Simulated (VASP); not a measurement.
**SrB3Pt: relaxation of cell and atoms with PBE+U**

Crystal: SrB3Pt.

```
CELL_PARAMETERS angstrom
4.54056 0.00000 0.00000
0.00000 4.54056 0.00000
0.00000 0.00000 4.54056
ATOMIC_POSITIONS crystal
Sr 0.00000 0.00000 0.00000
B 0.50000 0.00000 0.00000
B 0.00000 0.50000 0.00000
B 0.00000 0.00000 0.50000
Pt 0.50000 0.50000 0.50000
```

The cell comes from a database or a generator and needn't be the stable form of this composition.

- Program: VASP 6.6.1
- Task: relaxation of cell and atoms
- Functional: PBE
- Potentials or basis: VASP PAW PBE potentials, recommended
- Cutoff: 600 eV
- k mesh: 5 × 5 × 5
- Occupations: fermi-dirac, width 0.05 eV
- Spin: no spin polarisation
- Hubbard terms: Pt d U = 8 eV
- Potentials: Sr Sr_sv, B B, Pt Pt

```yaml
Relaxed_volume: 22.79 Å³/atom
Relaxed_cell: a = 4.848 Å, b = 4.848 Å, c = 4.848 Å, α = 90.00°, β = 90.00°, γ = 90.00°
Space_group_after_relaxing: Pm-3m (No. 221)
Energy_gained_by_relaxing: 37.9 meV/atom
Ionic_steps: 4
Pressure_after_relaxing: 0.0 GPa
```

Step by step:
```
step  energy change (eV)  largest force (eV/Å)  pressure (GPa)  volume (Å³)
   1              0.0000                0.0000            2.79        93.61
   2             -0.0735                0.0000            2.36        98.10
   3             -0.1885                0.0000            0.19       112.41
   4             -0.1893                0.0000           -0.04       113.93
```

Final structure:
```yaml
crystal:
  lattice:
    - [4.84786, 0.00000, 0.00000]
    - [0.00000, 4.84786, 0.00000]
    - [0.00000, 0.00000, 4.84786]
  atoms:
    - { symbol: Sr, position: [0.00000, 0.00000, 0.00000] }
    - { symbol: B, position: [0.50000, 0.00000, 0.00000] }
    - { symbol: B, position: [0.00000, 0.50000, 0.00000] }
    - { symbol: B, position: [0.00000, 0.00000, 0.50000] }
    - { symbol: Pt, position: [0.50000, 0.50000, 0.50000] }
```

Wall time 47 s on 1 thread of AMD EPYC 9R45 (Zen 5), on a shared host, peak memory 0.19 GiB.

Caveat: the volume moved by over fifteen percent. PBE usually gives volumes a little too large and moduli too small.

Checking the settings:

There is a warning in the output of the VASP run above:

```
Your highest band is occupied at some k-points! Unless you are
performing a calculation for an insulator or semiconductor, without
unoccupied bands, you have included TOO FEW BANDS!! Please increase
the parameter NBANDS in file INCAR to ensure that the highest band
is unoccupied at all k-points. It is always recommended to include
a few unoccupied bands to accelerate the convergence of
molecular-dynamics runs (even for insulators or semiconductors),
since the presence of unoccupied bands improves wavefunction
prediction and helps to suppress 'band-crossings'.
```

With 18 bands the highest one wasn't always empty. A run without an empty band can't tell whether further states should be occupied, and if they should, its results are off.

The run was repeated with this line in the INCAR, all else as before:

```
NBANDS = 26
```

The warning no longer appears.

|  | first run | second run |
| --- | --- | --- |
| relaxed volume per atom (Å³) | 22.79 | 22.79 |
| relaxed length of the first cell vector (Å) | 4.848 | 4.848 |

Here the values hardly move, which could only be known by checking.

Both runs used VASP 6.6.1, the later one in a build with local bug fixes. The second took 66 s on one core of an Intel Xeon 6975P-C, on a shared host.

The run was launched with:

```sh
cat potpaw_PBE.64/Sr_sv/POTCAR potpaw_PBE.64/B/POTCAR potpaw_PBE.64/Pt/POTCAR > POTCAR
mpirun -np 1 vasp_std > vasp.out
```
